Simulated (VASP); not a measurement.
Here is a VASP 6.6.1 calculation.

Contents of POSCAR:

```
GaAs                                    
1.0
    0.0000000000      2.8313993252      2.8313993252
    2.8313993252      0.0000000000      2.8313993252
    2.8313993252      2.8313993252      0.0000000000
  Ga              As            
     1     1
Direct
     0.0000000000000000    0.0000000000000000    0.0000000000000000
     0.2500000000000000    0.2500000000000000    0.2500000000000000
```

Contents of INCAR.step1:

```
PREC = Accurate
ENCUT = 500
EDIFF = 1E-8
ISMEAR = 0
SIGMA = 0.01
LREAL = F
LASPH = T
NELM = 80
ALGO = Fast
LWAVE = T
LCHARG = F
GGA = PE
KPAR = 4
```

INCAR.step2

```
PREC = Accurate
ENCUT = 500
EDIFF = 1E-8
ISMEAR = 0
SIGMA = 0.01
LREAL = F
LASPH = T
NELM = 1
ALGO = Exact
LWAVE = T
LCHARG = F
GGA = PE
KPAR = 4
NBANDS = 178
LOPTICS = T
ISTART = 1
```

Contents of INCAR.step3:

```
PREC = Accurate
ENCUT = 500
EDIFF = 1E-8
ISMEAR = 0
SIGMA = 0.01
LREAL = F
LASPH = T
ALGO = EVGW0
LWAVE = F
LCHARG = F
GGA = PE
KPAR = 4
NELMGW = 4
NBANDS = 178
ENCUTGW = 150
NOMEGA = 48
PRECFOCK = Fast
ISTART = 1
NBANDSGW = 17
```

KPOINTS

```
Automatic mesh
0
Gamma
  4 4 4
```

Potentials or basis: VASP PAW PBE potentials, release 64 (Ga_d_GW, As_GW).

Launch:

```sh
$ cat potpaw_PBE.64/Ga_d_GW/POTCAR potpaw_PBE.64/As_GW/POTCAR > POTCAR
$ cp INCAR.step1 INCAR
$ mpirun -np 4 vasp_std > vasp.out
$ cp INCAR.step2 INCAR
$ mpirun -np 4 vasp_std > vasp.out
$ cp INCAR.step3 INCAR
$ mpirun -np 4 vasp_std > vasp.out
```

Question: Predict the quasiparticle gap.

Answer: 1.48 eV.

Question: Estimate the least direct quasiparticle gap.

Answer: 1.48 eV.

Question: Estimate the band gap on the k mesh, mean-field level.

Answer: 0.46 eV, direct.

Quasiparticle gap after each update of the energies (eV): 1.36, 1.46, 1.48, 1.48

Caveat: the k mesh is coarse (spacing up to 0.48 Å⁻¹), so the values aren't converged; screening cutoff and mesh are small and nothing is extrapolated, so the quasiparticle values aren't converged.

Time and hardware: the VASP run behind this (2 atoms in its input) took 3.2 min of wall time on 4 MPI ranks of AMD EPYC 9R45 (Zen 5). The host was shared, so the time is rough.

Checking the settings:

There is a warning in the output of the VASP run above:

```
Automatic setting of frequency mesh for GW failed. Frequency mesh
properly not suitable for determining QP energies. Consider
increasing number of kpoints.
```

The frequency grid, with NOMEGA = 48 and OMEGAMAX left to VASP, is too coarse for a Kohn–Sham gap of 0.46 eV. The warning speaks of k-points, but it appears when OMEGAMAX/NOMEGA is more than about half the Kohn–Sham gap, and a denser frequency grid ends it on the same k mesh.

So the calculation was run again with these lines in the INCAR, all else as before:

```
NOMEGA = 144
OMEGAMAX = 30
```

The warning no longer appears. A third run, with NOMEGA = 240, tests whether that is enough.

|  | first run | second run | third run |
| --- | --- | --- | --- |
| quasiparticle gap (eV) | 1.48 | 1.47 | 1.45 |

Here the coarse grid did little harm: the three gaps lie within 0.03 eV. That could only be known by checking. The k mesh, the bands and the response cutoff are unchanged, so this says nothing about their convergence.

All runs used VASP 6.6.1, the later ones in a build with local bug fixes that don't change this comparison. The second took 13 min on one core of an Intel Xeon 6975P-C, on a shared host.
